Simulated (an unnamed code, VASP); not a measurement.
# Mo2N: VASP beside the unnamed code, part 2 of 2

Wanted: the spread between two codes on one cell, functional and k mesh. The cell is taken from a series of runs on this material, whose earlier steps may have relaxed, scaled, displaced or heated it; both programs get it as it stands.

VASP 6.6.1 and the unnamed code.

So far: The structure; VASP: zone-centre phonons, PBE.

**3. The unnamed code: zone-centre phonons, PBE**

Level of this step: the unnamed code beside VASP: Kohn-Sham DFT, plane waves, PBE (unnamed code).

The unnamed code runs on its PAW soft_1 files.

The same cell, functional, mesh and smearing now go to the unnamed code, which takes its cutoff from its data sets.

input.yaml reads:

```yaml
crystal:
  lattice:
    - [2.8011454422, 0.0, 0.0]
    - [-1.4005727211, 2.4016044815, 0.0]
    - [0.0, 0.0, 28.6]
  atoms:
    - { symbol: "N", position: [0.0, 0.0, 0.3496503497] }
    - { symbol: Mo, position: [0.3346709575, 0.669341915, 0.3987647332] }
    - { symbol: Mo, position: [0.6653290425, 0.330658085, 0.3005359661] }
  periodic: [true, true, false]
kpoints:
  mp_grid: { grid: [18, 18, 1] }
hamiltonian:
  xc: pbe
  pseudopotentials: { kind: paw, paw: { folder: soft_1 } }
scf:
  occupations: { method: methfessel_paxton, width: 0.2 }
output:
  eigenvalues: true
phonons:
  method: dfpt
```

On the command line:

```
$ dft run input.yaml --threads 4 --pin off --max-ram 16384MiB --backend cpu --events-out ev --progress --plain --runs-dir out
```

Numbers of over 12 decimals in the logs are rounded to 6 here.

Output:

```text
Warning: crystal.symmetry: narrowed to the stabiliser of the run's FFT grids — unitary ops 4 → 2. A phonons.method: dfpt run fills in the rows of the dynamical matrix that it does not solve by its symmetry operations, which is exact only for operations that map its FFT grids onto themselves: filled in by any other, the frequencies could depend on the order in which like atoms are typed, or, by more than the grids' own error, on where the crystal sits among the grids' points. Excluded: 2 operations. The run can therefore solve more perturbations, solve them on more k-points, or both, and cost more. [rest of the remark cut]
Engine: dft, aarch64-unknown-linux-gnu
Pseudopotentials: kind: paw
Pseudopotential: N, paw, valence charge 5, recommended cutoff 420 eV (normal), soft_1/N.paw
Pseudopotential: Mo, paw, valence charge 14, recommended cutoff 420 eV (normal), soft_1/Mo.paw
Functional definition: PBE
  parameter kappa = 0.804
  parameter beta = 0.066725
  exchange = pbe_x(kappa = kappa, mu = beta*pi^2/3)
  correlation = pbe_c(beta = beta)
Crystal: 3 atoms, lattice volume = 192.399 Å³
Basis set: ecut = 420 eV, 3803 PW (Γ), exchange–correlation on 40×40×384 points (8 copies of the dense FFT grid, shifted against one another)
Bands: 21, of which v1, the nominal top of the filled ones, is band 17 counted from 1 (16 counted from 0)
Symmetry: 4 space group operations
k-points: 91 of 324 (irreducible under 2 space group operations, time reversal used)
Non-local potential: N, projectors of the file, l = 0: 2, l = 1: 2, l = 2: 1
Non-local potential: Mo, projectors of the file, l = 0: 3, l = 1: 2, l = 2: 2, l = 3: 1
PAW form: soft (Blöchl's): semilocal exchange-correlation on the pseudo side does not see the compensation charge
PAW one-centre angular grid: N, 110 points (default); XC on 64 Gauss nodes
PAW one-centre angular grid: Mo, 590 points (default); XC on 64 Gauss nodes
Initial density: superposition of atomic densities (neutral atoms: chi_scale 0, normalization atom)
Initial wavefunctions: pseudopotential atomic-orbital guess
Functional: x = pbe(κ = 0.804, μ = 0.219515), c = pbe(β = 0.066725)
SCF iter   1: F=—  HF=-10297.559566 eV  |F-HF|=—  |Δ(HF+E_count)|=         —  Δρ=7.75e-2  dr2=1.57e1  ethr=3.10e-3  ⟨swp⟩=11.6  Hψ=15512  notcnv=0
preconditioner: auto → LDOS  [metal: Δε(μ)=0.005 eV  Ē_g=8.034 eV  σ=0.200 eV  W_gap=0.02  n_scr=18 (ndim 8)  ℏωp=11.0 eV  f_vac=0.733  D(μ)=2.19/eV (n_scr^D=12)  β→1.0]
SCF iter   2: F=—  HF=-10294.609673 eV  |F-HF|=—  |Δ(HF+E_count)|=    2.95e0  S|Δr|=    0.00e0  Δρ=4.61e-2  dr2=3.69e0  ethr=3.10e-3  ⟨swp⟩=11.5  Hψ=24781  notcnv=0
automatic band count: the SCF goes on with 25 bands, as 21 were too few: they end inside the smearing window of the response
SCF iter   3: F=—  HF=-10293.921238 eV  |F-HF|=—  |Δ(HF+E_count)|=   6.88e-1  S|Δr|=    0.00e0  Δρ=8.22e-3  dr2=1.67e-1  ethr=3.10e-3  ⟨swp⟩=3.7  Hψ=6708  notcnv=0  defer=145
SCF iter   4: F=—  HF=-10293.892373 eV  |F-HF|=—  |Δ(HF+E_count)|=   2.89e-2  S|Δr|=    0.00e0  Δρ=1.27e-3  dr2=5.77e-3  ethr=5.05e-4  ⟨swp⟩=3.5  Hψ=5039  notcnv=0  defer=150
SCF iter   5: F=—  HF=-10293.892586 eV  |F-HF|=—  |Δ(HF+E_count)|=   2.13e-4  S|Δr|=    0.00e0  Δρ=4.93e-4  dr2=6.46e-4  ethr=1.75e-5  ⟨swp⟩=3.9  Hψ=4783  notcnv=0  defer=150
SCF iter   6: F=—  HF=-10293.892652 eV  |F-HF|=—  |Δ(HF+E_count)|=   6.61e-5  S|Δr|=    0.00e0  Δρ=1.86e-4  dr2=1.19e-4  ethr=1.96e-6  ⟨swp⟩=4.2  Hψ=5175  notcnv=0  defer=150
SCF iter   7: F=—  HF=-10293.892666 eV  |F-HF|=—  |Δ(HF+E_count)|=   1.45e-5  S|Δr|=    0.00e0  Δρ=3.85e-5  dr2=1.12e-5  ethr=3.60e-7  ⟨swp⟩=3.4  Hψ=4247  notcnv=0  defer=150
SCF iter   8: F=—  HF=-10293.892669 eV  |F-HF|=—  |Δ(HF+E_count)|=   2.03e-6  S|Δr|=    0.00e0  Δρ=1.30e-5  dr2=9.17e-7  ethr=3.39e-8  ⟨swp⟩=3.3  Hψ=4090  notcnv=0  defer=150
SCF iter   9: F=—  HF=-10293.892822 eV  |F-HF|=—  |Δ(HF+E_count)|=   1.53e-4  S|Δr|=    0.00e0  Δρ=4.79e-6  dr2=9.28e-8  ethr=2.78e-9  ⟨swp⟩=3.6  Hψ=4295  notcnv=0  defer=150
SCF iter  10: F=—  HF=-10293.892822 eV  |F-HF|=—  |Δ(HF+E_count)|=   3.61e-8  S|Δr|=    0.00e0  Δρ=8.21e-7  dr2=1.75e-9  ethr=2.81e-10  ⟨swp⟩=3.7  Hψ=4193  notcnv=0  defer=150
SCF iter  11: F=—  HF=-10293.892822 eV  |F-HF|=—  |Δ(HF+E_count)|=   1.46e-8  S|Δr|=    0.00e0  Δρ=2.00e-7  dr2=7.22e-11  ethr=5.31e-12  ⟨swp⟩=4.3  Hψ=5323  notcnv=0  defer=150
SCF iter  12: F=-10293.892822 eV  HF=-10293.892822 eV  |F-HF|=4.73e-11  |Δ(HF+E_count)|=   1.10e-9  S|Δr|=    0.00e0  Δρ=5.22e-8  dr2=3.19e-12  ethr=1.00e-12  ⟨swp⟩=25.3  Hψ=21804  notcnv=0
SCF 1 converged in 12 iterations: F = -10293.892822 eV  dr2 = 3.19e-12
  greatest PAW one-centre occupation: 0.999 electrons in one spin orbital (limit 2), on the Mo atom at site 2 (counted from 0), in its partial waves of l = 0
DFPT response loops at Γ: preconditioner auto → none (partly filled bands, converged f_vac=0.738); β = 0.50; Broyden in place of MSR1
SCF converged after 12 iterations
Stability not checked: this state was not tested for a lower state beside it, because cold or Methfessel-Paxton smearing, or corrected tetrahedra, fill the levels in a way that the test cannot read (fill_not_monotonic; see scf.lower_state_search)
Free energy (F): -10293.892822 eV
Harris-Foulkes:  -10293.892822 eV  (|F-HF|=4.73e-11)
Internal energy: -10293.891856 eV  (E = F + TS)
E sigma→0 (E₀):  -10293.892580 eV
Entropy (-TS):   -0.000966 eV (-0.322 meV/atom)
Fermi energy:    -5.069859 eV
--- Per-component energies (eV) ---
  E_band       = -927.150330
  E_kinetic    = 971.357122
  E_local      = -83326.536262  (includes V_loc(G=0)·N_el)
  E_nonlocal   = 333.112464
  E_hartree    = 40972.904984
  E_xc         = -409.421749
  E_vxc        = -511.494535  (∫ρ·V_xc dr)
  E_paw        = -6551.654854  (= ΣΔE_a)
  E_vpaw       = -339.400207  (= ΣTr[D̂ρ^β])
  E_aug_tail   = 0.000998  (compensation charges beyond the density's cutoff)
  E_ewald      = 37716.345441
  E_smearing   = -0.000966  (= −TS)
  E_closure    = 0.000000  (closes the sum)
  Σ components = -10293.892822   (vs F -10293.892822, Δ=0.00e0)
--- Band table (eV; the first three rows and the last of 91) ---
  k-point 0: bands = [... 13 lower, -6.3706, -6.1701, -6.0922, -6.0192, -5.5575, -4.7375, -4.5688, -4.1093, ... 4 higher]
  k-point 1: bands = [... 13 lower, -6.4984, -6.2656, -6.0363, -5.9995, -5.5715, -4.8025, -4.6676, -4.0181, ... 4 higher]
  k-point 2: bands = [... 13 lower, -6.9992, -6.2569, -5.9553, -5.9497, -5.4612, -4.8652, -4.7436, -3.8685, ... 4 higher]
  k-point 90: bands = [... 13 lower, -6.9187, -6.5964, -6.2663, -5.0358, -3.8624, -3.4651, -2.3457, -2.2747, ... 4 higher]
  ° read free of the cell's end (the report's vacuum.weakly_bound_levels)
--- Phonons (Γ-DFPT): 9 representative perturbations + reference, on 91 of 324 k-points (Σ response iterations 49) ---
  ASR residual: 5.407e-5 → 0.000e0 eV/Å²; symmetrization residual: 2.498e-5 eV/Å²
  The last average, over the group as it would stand without the narrowing to the FFT grids, took up to 1.046e-6 eV/Å² of the zone centre's force constants
  ASR residual per site (eV/Å²): 5.41e-5 4.46e-5 4.25e-5
  Γ frequencies (cm⁻¹): 0.00 0.00 0.00 121.73 125.16 186.22 271.83 274.44 584.71
  non-analytic LO–TO correction: not included (Born effective charges unavailable; polar crystals: no LO–TO splitting at Γ)
```

Wall time 2.1 min (4 threads of Arm Neoverse V1, shared host); peak memory 1.3 GiB.

**4. Side by side**

Known differences besides the potentials themselves: the unnamed code cuts the interaction across the vacuum, VASP repeats the sheet with a dipole correction (LDIPOL); the cutoff is 420 eV in the unnamed code and 600 eV in VASP. Total energies have different zeros and are not compared.

Compared:

```tsv
quantity	unnamed code	VASP	difference
frequency 1 of the sorted lists (cm⁻¹)	0.0	-612.9	+612.9
```

That frequency is where the two lists differ most. Here are all the zone-centre modes by rising frequency (cm⁻¹; imaginary ones negative). Three are rigid translations and should lie at zero:

```tsv
program	modes
unnamed code	0.0, 0.0, 0.0, 121.7, 125.2, 186.2, 271.8, 274.4, 584.7
VASP	-612.9, -0.5, -0.1, 122.0, 125.5, 187.4, 274.2, 275.9, 669.3
```

Not compared: the zone-centre modes one by one (VASP has an acoustic mode far from zero). Where the cell holds vacuum, a pressure given here is an average over it and none of the material.

**5. Outcome**

```
difference in frequency 1 of the sorted lists (zone-centre phonons, PBE) : 613 cm⁻¹
```

In words: The difference in frequency 1 of the sorted lists is 613 cm⁻¹ (zone-centre phonons, PBE). What causes the difference of the zone-centre phonons, PBE pair stays open here. How closely two codes agree says nothing of how well the functional describes the real material.

**Going back: the dipole correction in a response run**

The run discussed here is from an earlier part, so its input isn't shown above.

The input of VASP's phonon run of Mo2N at PBE combines linear response (IBRION = 8) with the dipole correction (LDIPOL). VASP doesn't warn of that, but in this version the combination can spoil the modes that move atoms along the normal. The modes show it: a free slab can be moved in any direction at no cost, so three of them must be zero, yet only two lie within 10 cm⁻¹ of zero.

The rerun leaves the dipole correction out. Changes to INCAR:

```diff
-LDIPOL = .TRUE.
-IDIPOL = 3
-DIPOL = 0.5 0.5 0.35
-LVHAR = .TRUE.
-KPAR = 2
+KPAR = 16
```

KPAR shares the k points among the ranks. The runs side by side:

| run | LDIPOL |
| --- | --- |
| first run | on |
| rerun | off |
| finite displacements | on |

The modes in cm⁻¹, with imaginary ones negative and each column sorted, so that a row need not be the same vibration throughout:

| no. | first run | rerun | finite displacements | unnamed code, unchanged |
| --- | --- | --- | --- | --- |
| 1 | -612.9 | -0.6 | -0.1 | 0.0 |
| 2 | -0.5 | -0.2 | -0.1 | 0.0 |
| 3 | -0.1 | 0.0 | 0.0 | 0.0 |
| 4 | 122.0 | 121.9 | 121.8 | 121.7 |
| 5 | 125.5 | 125.5 | 125.2 | 125.2 |
| 6 | 187.4 | 188.1 | 186.9 | 186.2 |
| 7 | 274.2 | 274.2 | 272.7 | 271.8 |
| 8 | 275.9 | 275.9 | 275.4 | 274.4 |
| 9 | 669.3 | 586.5 | 586.6 | 584.7 |

Finite displacements (IBRION = 6) are an independent check, and do work with the dipole correction. Row by row, the rerun and that check differ by at most 1.5 cm⁻¹. The first run was on 2 MPI ranks of AMD EPYC 7R43 (Zen 3), shared host. The new runs used another build of VASP 6.6.1, on 16 MPI ranks of AMD EPYC (Zen 3) in a virtual machine, shared host.

Row by row, the first run and the rerun differ most at no. 1 (-612.9 against -0.6 cm⁻¹) and no. 9 (669.3 against 586.5 cm⁻¹). Row by row, the rerun and the unnamed code differ by at most 2.4 cm⁻¹. The new values replace the first ones. The other numbers above are still those of the first settings.

[Lines on the potential files, build, host, timing and source positions are cut from VASP's logs without a mark.]

[Logs are printed without paths, hosts, clocks, repeated set-up lines and the standing remarks that a program may print on its own settings, such as how far it seeks lower states.]

[Hosts, paths, dates, database ids (printed as entryN), source tags and the programs' standing remarks are cut or masked in the printed files.]

[VASP runs that did not converge can be left out without a line of their own.]
